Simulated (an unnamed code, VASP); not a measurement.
# Cross-check of WSeS between VASP and the unnamed code, part 2 of 2

One calculation is typed for both programs; each brings its own data sets. How far apart do they land? The cell is taken from a series of runs on this material, whose earlier steps may have relaxed, scaled, displaced or heated it; both programs get it as it stands.

VASP 6.6.1 and the unnamed code.

So far: Set-up; VASP: zone-centre phonons, PBEsol.

### Step 3. The unnamed code: zone-centre phonons, PBEsol

Level of this step: the unnamed code beside VASP: Kohn-Sham DFT, plane waves, PBEsol (unnamed code).

The unnamed code runs on its PAW soft_1 files.

The same cell, functional and mesh now go to the unnamed code, which takes its cutoff from its data sets.

input.yaml reads:

```yaml
crystal:
  lattice:
    - [3.3673460294, 0.0, 0.0]
    - [-1.6836730147, 2.9162072048, 0.0]
    - [0.0, 0.0, 30.4]
  atoms:
    - { symbol: W, position: [0.3333333333, 0.6666666667, 0.3297353575] }
    - { symbol: S, position: [0.6666666667, 0.3333333333, 0.3783364413] }
    - { symbol: Se, position: [0.6666666667, 0.3333333333, 0.2754808326] }
  periodic: [true, true, false]
kpoints:
  mp_grid: { grid: [12, 12, 1] }
hamiltonian:
  xc: pbesol
  pseudopotentials: { kind: paw, paw: { folder: soft_1 }, xc_functional: pbe }
scf:
  occupations: { method: fixed }
output:
  eigenvalues: true
phonons:
  method: dfpt
```

Run with:

```bash
$ dft run input.yaml --threads 4 --pin off --max-ram 16384MiB --backend cpu --events-out ev --progress --plain --runs-dir out
```

Numbers of over 12 decimals in the logs are rounded to 6 here.

Output:

```text
Engine: dft, aarch64-unknown-linux-gnu
Pseudopotentials: kind: paw
Pseudopotential: W, paw, valence charge 14, recommended cutoff 420 eV (normal), soft_1/W.paw
Pseudopotential: S, paw, valence charge 6, recommended cutoff 420 eV (normal), soft_1/S.paw
Pseudopotential: Se, paw, valence charge 16, recommended cutoff 420 eV (normal), soft_1/Se.paw
Functional definition: PBEsol
  exchange = pbesol_x
  correlation = pbesol_c
Crystal: 3 atoms, lattice volume = 298.524 Å³
Basis set: ecut = 420 eV, 5897 PW (Γ), exchange–correlation on 48×48×432 points (8 copies of the dense FFT grid, shifted against one another)
Bands: 22, of which v1, the nominal top of the filled ones, is band 18 counted from 1 (17 counted from 0)
Symmetry: 6 space group operations
k-points: 43 of 144 (irreducible under 2 space group operations, time reversal used)
Non-local potential: W, projectors of the file, l = 0: 3, l = 1: 2, l = 2: 2, l = 3: 1
Non-local potential: S, projectors of the file, l = 0: 2, l = 1: 2, l = 2: 1
Non-local potential: Se, projectors of the file, l = 0: 2, l = 1: 2, l = 2: 3, l = 3: 1
PAW form: soft (Blöchl's): semilocal exchange-correlation on the pseudo side does not see the compensation charge
PAW frozen core: W, regenerated for the run's functional, and the local potential with it (the file was generated under x = pbe(κ = 0.804, μ = 0.219515), c = pbe(β = 0.066725))
PAW frozen core: S, regenerated for the run's functional, and the local potential with it (the file was generated under x = pbe(κ = 0.804, μ = 0.219515), c = pbe(β = 0.066725))
PAW frozen core: Se, regenerated for the run's functional, and the local potential with it (the file was generated under x = pbe(κ = 0.804, μ = 0.219515), c = pbe(β = 0.066725))
PAW one-centre angular grid: W, 590 points (default); XC on 64 Gauss nodes
PAW one-centre angular grid: S, 110 points (default); XC on 64 Gauss nodes
PAW one-centre angular grid: Se, 590 points (default); XC on 64 Gauss nodes
Initial density: superposition of atomic densities (neutral atoms: chi_scale 0, normalization atom)
Initial wavefunctions: pseudopotential atomic-orbital guess
Functional: x = pbesol(κ = 0.804, μ = 0.123457), c = pbesol(β = 0.046)
SCF iter   1: F=—  HF=-16569.038154 eV  |F-HF|=—  |Δ(HF+E_count)|=         —  Δρ=1.82e-2  dr2=1.29e0  ethr=3.10e-3  ⟨swp⟩=7.7  Hψ=5433  notcnv=0  defer=75
preconditioner: auto → Resta (q_TF=auto, 1.918 Å⁻¹)  ε∞=2.2  [insulator: Δε(μ)=0.779 eV  Ē_g=8.487 eV  n_scr=18 (ndim 8)  ℏωp=9.1 eV  f_vac=0.767  ε∞_Penn≈2.2  vacuum switching on, ρ_ref=5.2e-3 e/Å³]
SCF iter   2: F=—  HF=-16568.764376 eV  |F-HF|=—  |Δ(HF+E_count)|=   2.74e-1  Δρ=8.64e-3  dr2=6.90e-1  ethr=3.10e-3  ⟨swp⟩=4.1  Hψ=2034  notcnv=0  defer=81
SCF iter   3: F=—  HF=-16568.737218 eV  |F-HF|=—  |Δ(HF+E_count)|=   2.72e-2  Δρ=5.95e-3  dr2=6.02e-1  ethr=1.92e-3  ⟨swp⟩=4.0  Hψ=1638  notcnv=0  defer=77
SCF iter   4: F=—  HF=-16568.675223 eV  |F-HF|=—  |Δ(HF+E_count)|=   6.20e-2  Δρ=2.54e-3  dr2=3.55e-2  ethr=1.67e-3  ⟨swp⟩=3.2  Hψ=1537  notcnv=0  defer=83
SCF iter   5: F=—  HF=-16568.675662 eV  |F-HF|=—  |Δ(HF+E_count)|=   4.40e-4  Δρ=1.42e-3  dr2=5.04e-3  ethr=9.86e-5  ⟨swp⟩=3.7  Hψ=1963  notcnv=0  defer=86
SCF iter   6: F=—  HF=-16568.674958 eV  |F-HF|=—  |Δ(HF+E_count)|=   7.05e-4  Δρ=3.10e-4  dr2=5.12e-4  ethr=1.40e-5  ⟨swp⟩=3.5  Hψ=2041  notcnv=0  defer=86
SCF iter   7: F=—  HF=-16568.674906 eV  |F-HF|=—  |Δ(HF+E_count)|=   5.19e-5  Δρ=1.13e-4  dr2=3.07e-5  ethr=1.42e-6  ⟨swp⟩=3.0  Hψ=1893  notcnv=0  defer=86
SCF iter   8: F=—  HF=-16568.674931 eV  |F-HF|=—  |Δ(HF+E_count)|=   2.55e-5  Δρ=3.01e-5  dr2=4.69e-6  ethr=8.53e-8  ⟨swp⟩=3.3  Hψ=2037  notcnv=0  defer=85
SCF iter   9: F=—  HF=-16568.674927 eV  |F-HF|=—  |Δ(HF+E_count)|=   4.16e-6  Δρ=1.52e-5  dr2=6.52e-7  ethr=1.30e-8  ⟨swp⟩=3.0  Hψ=1879  notcnv=0  defer=80
SCF iter  10: F=—  HF=-16568.674922 eV  |F-HF|=—  |Δ(HF+E_count)|=   5.56e-6  Δρ=4.38e-6  dr2=5.31e-8  ethr=1.81e-9  ⟨swp⟩=3.4  Hψ=1689  notcnv=0  defer=78
SCF iter  11: F=—  HF=-16568.674922 eV  |F-HF|=—  |Δ(HF+E_count)|=   3.21e-8  Δρ=7.42e-7  dr2=3.24e-9  ethr=1.48e-10  ⟨swp⟩=2.9  Hψ=1972  notcnv=0  defer=78
SCF iter  12: F=—  HF=-16568.674922 eV  |F-HF|=—  |Δ(HF+E_count)|=   3.53e-9  Δρ=2.92e-7  dr2=1.42e-9  ethr=9.01e-12  ⟨swp⟩=4.1  Hψ=2352  notcnv=0  defer=76
SCF iter  13: F=—  HF=-16568.674922 eV  |F-HF|=—  |Δ(HF+E_count)|=  3.31e-10  Δρ=1.76e-7  dr2=6.55e-10  ethr=3.94e-12  ⟨swp⟩=2.7  Hψ=1365  notcnv=0  defer=76
SCF iter  14: F=—  HF=-16568.674922 eV  |F-HF|=—  |Δ(HF+E_count)|=  4.66e-10  Δρ=1.09e-7  dr2=1.03e-10  ethr=1.82e-12  ⟨swp⟩=2.5  Hψ=1227  notcnv=0  defer=76
SCF iter  15: F=-16568.674922 eV  HF=-16568.674922 eV  |F-HF|=6.55e-11  |Δ(HF+E_count)|=  1.02e-10  Δρ=3.39e-8  dr2=4.72e-12  ethr=1.00e-12  ⟨swp⟩=19.6  Hψ=8747  notcnv=0
SCF 1 converged in 15 iterations: F = -16568.674922 eV  dr2 = 4.72e-12
  greatest PAW one-centre occupation: 1.000 electrons in one spin orbital (limit 2), on the Se atom at site 2 (counted from 0), in its partial waves of l = 2
DFPT response loops at Γ: preconditioner auto → none (the input reference at scf.mixing.eps_inf says where Resta's filter doesn't serve); β = 0.50; Broyden in place of MSR1
SCF converged after 15 iterations
Free energy (F): -16568.674922 eV
Harris-Foulkes:  -16568.674922 eV  (|F-HF|=6.55e-11)
Internal energy: -16568.674922 eV  (E = F + TS)
E sigma→0 (E₀):  -16568.674922 eV
Fermi energy:    -5.263642 eV
--- Per-component energies (eV) ---
  E_band       = -1148.448064
  E_kinetic    = 635.206766
  E_local      = -77020.118213  (includes V_loc(G=0)·N_el)
  E_nonlocal   = -340.596887
  E_hartree    = 38171.073177
  E_xc         = -437.132024
  E_vxc        = -402.284278  (∫ρ·V_xc dr)
  E_paw        = -11129.472837  (= ΣΔE_a)
  E_vpaw       = -362.801395  (= ΣTr[D̂ρ^β])
  E_aug_tail   = -0.000211  (compensation charges beyond the density's cutoff)
  E_ewald      = 33551.073049
  E_core_change = 1.292259  (= ΣΔE_core)
  E_smearing   = -0.000000  (= −TS)
  E_closure    = -0.000000  (closes the sum)
  Σ components = -16568.674922   (vs F -16568.674922, Δ=0.00e0)
--- Band table (eV; the first three rows and the last of 43) ---
  k-point 0: bands = [... 14 lower, -7.3262, -7.2276, -7.2276, -5.2636, -2.9402, -2.9402, -2.6044, -2.6044]
  k-point 1: bands = [... 14 lower, -7.7857, -7.3622, -6.9271, -5.3617, -3.1045, -2.8540, -2.7714, -2.7000]
  k-point 2: bands = [... 14 lower, -8.3862, -7.6251, -6.8497, -5.7055, -3.3687, -2.9956, -2.9819, -2.2984]
  k-point 42: bands = [... 14 lower, -8.8328, -8.7834, -7.2308, -6.2022, -3.6221, -3.0202, -2.3221, -1.0604]
--- Phonons (Γ-DFPT): 6 representative perturbations + reference, on 43 of 144 k-points (Σ response iterations 28) ---
  k mesh reduced under 2 symmetry operations, with k and −k counted as one. Each operation leaves every solved perturbation unchanged. A smaller set is not used because it would not reduce the number of displacements times k-points to solve
  ASR residual: 3.882e-5 → 0.000e0 eV/Å²; symmetrization residual: 6.716e-6 eV/Å²
  ASR residual per site (eV/Å²): 1.47e-5 3.88e-5 2.38e-5
  Γ frequencies (cm⁻¹): 0.00 0.00 0.00 193.77 193.77 273.81 308.89 308.89 397.40
  non-analytic LO–TO correction: not included (Born effective charges unavailable; polar crystals: no LO–TO splitting at Γ)
```

The job ended after 79 s (4 threads of Arm Neoverse V1, shared host; peak memory 1.3 GiB).

### Step 4. Side by side

Known differences besides the potentials themselves: fixed occupations in the unnamed code, narrow Gaussian smearing in VASP; the unnamed code cuts the interaction across the vacuum, VASP repeats the sheet with a dipole correction (LDIPOL); the data sets hold 36 valence electrons in the unnamed code (on its PAW soft_1 files) and 18 in VASP; the cutoff is 420 eV in the unnamed code and 600 eV in VASP; the unnamed code makes its cores anew for this functional, VASP keeps those of its PBE data sets. Total energies have different zeros and are not compared.

Both answers:

```csv
quantity,unnamed code,VASP,difference
frequency 1 of the sorted lists (cm⁻¹),0.0,-26.1,+26.1
```

That frequency is where the two lists differ most. Here are all the zone-centre modes by rising frequency (cm⁻¹; imaginary ones negative). Three are rigid translations and should lie at zero:

| program | modes |
| --- | --- |
| unnamed code | 0.0, 0.0, 0.0, 193.8, 193.8, 273.8, 308.9, 308.9, 397.4 |
| VASP | -26.1, 0.0, 0.0, 194.3, 194.3, 277.9, 310.1, 310.1, 416.4 |

Not compared: the zone-centre modes one by one (VASP has an acoustic mode far from zero). Where the cell holds vacuum, a pressure given here is an average over it and none of the material.

### Step 5. Outcome

```json
{"difference in frequency 1 of the sorted lists (zone-centre phonons, PBEsol)": "26 cm⁻¹"}
```

**Reading.** The difference in frequency 1 of the sorted lists is 26 cm⁻¹ (zone-centre phonons, PBEsol). The data sets hold unlike numbers of valence electrons (36 in the unnamed code and 18 in VASP), so part of the differences may come from the potentials. What causes the difference of the zone-centre phonons, PBEsol pair stays open here. 1 further pair of this series is not shown here. Such differences can come from data sets, numerical settings and the points named under the comparisons, not from the functional's error against experiment.

### Going back: the dipole correction in a response run

The run discussed here is shown in an earlier part, not in this one.

The input of VASP's phonon run of WSeS at PBEsol with ENCUT = 600 combines linear response (IBRION = 8) with the dipole correction (LDIPOL). VASP doesn't warn of that, but in this version the combination can spoil the modes that move atoms along the normal. The modes show it: a free slab can be moved in any direction at no cost, so three of them must be zero, yet only two lie within 10 cm⁻¹ of zero.

The rerun leaves the dipole correction out. Changes to INCAR:

```diff
-LDIPOL = .TRUE.
-IDIPOL = 3
-DIPOL = 0.5 0.5 0.328
-LVHAR = .TRUE.
-KPAR = 2
+KPAR = 8
```

KPAR shares the k points among the ranks. The runs of the test:

| run | LDIPOL |
| --- | --- |
| first run | on |
| rerun | off |
| finite displacements | on |

The modes in cm⁻¹, with imaginary ones negative and each column sorted, so that a row need not be the same vibration throughout:

| no. | first run | rerun | finite displacements | unnamed code, unchanged |
| --- | --- | --- | --- | --- |
| 1 | -26.1 | 0.0 | 0.0 | 0.0 |
| 2 | 0.0 | 0.0 | 0.0 | 0.0 |
| 3 | 0.0 | 0.0 | 0.0 | 0.0 |
| 4 | 194.3 | 194.3 | 194.3 | 193.8 |
| 5 | 194.3 | 194.3 | 194.3 | 193.8 |
| 6 | 277.9 | 275.3 | 275.3 | 273.8 |
| 7 | 310.1 | 310.2 | 310.2 | 308.9 |
| 8 | 310.1 | 310.2 | 310.2 | 308.9 |
| 9 | 416.4 | 399.7 | 399.7 | 397.4 |

Finite displacements (IBRION = 6) are an independent check, and do work with the dipole correction. Row by row, the rerun and that check differ by at most 0.1 cm⁻¹. The first run was on 2 MPI ranks of Intel Xeon 6975P-C (Granite Rapids), shared host. The new runs used another build of VASP 6.6.1, on 8 MPI ranks of AMD EPYC (Zen 5) in a virtual machine, shared host.

Row by row, the first run and the rerun differ most at no. 1 (-26.1 against 0.0 cm⁻¹) and no. 9 (416.4 against 399.7 cm⁻¹). Row by row, the rerun and the unnamed code differ by at most 2.3 cm⁻¹. The new values replace the first ones. The other numbers above are still those of the first settings.

[Lines on the potential files, build, host, timing and source positions are cut from VASP's logs without a mark.]

[Logs are printed without paths, hosts, clocks, repeated set-up lines and the standing remarks that a program may print on its own settings, such as how far it seeks lower states.]

[Hosts, paths, dates, database ids (printed as entryN), source tags and the programs' standing remarks are cut or masked in the printed files.]

[VASP runs that did not converge can be left out without a line of their own.]
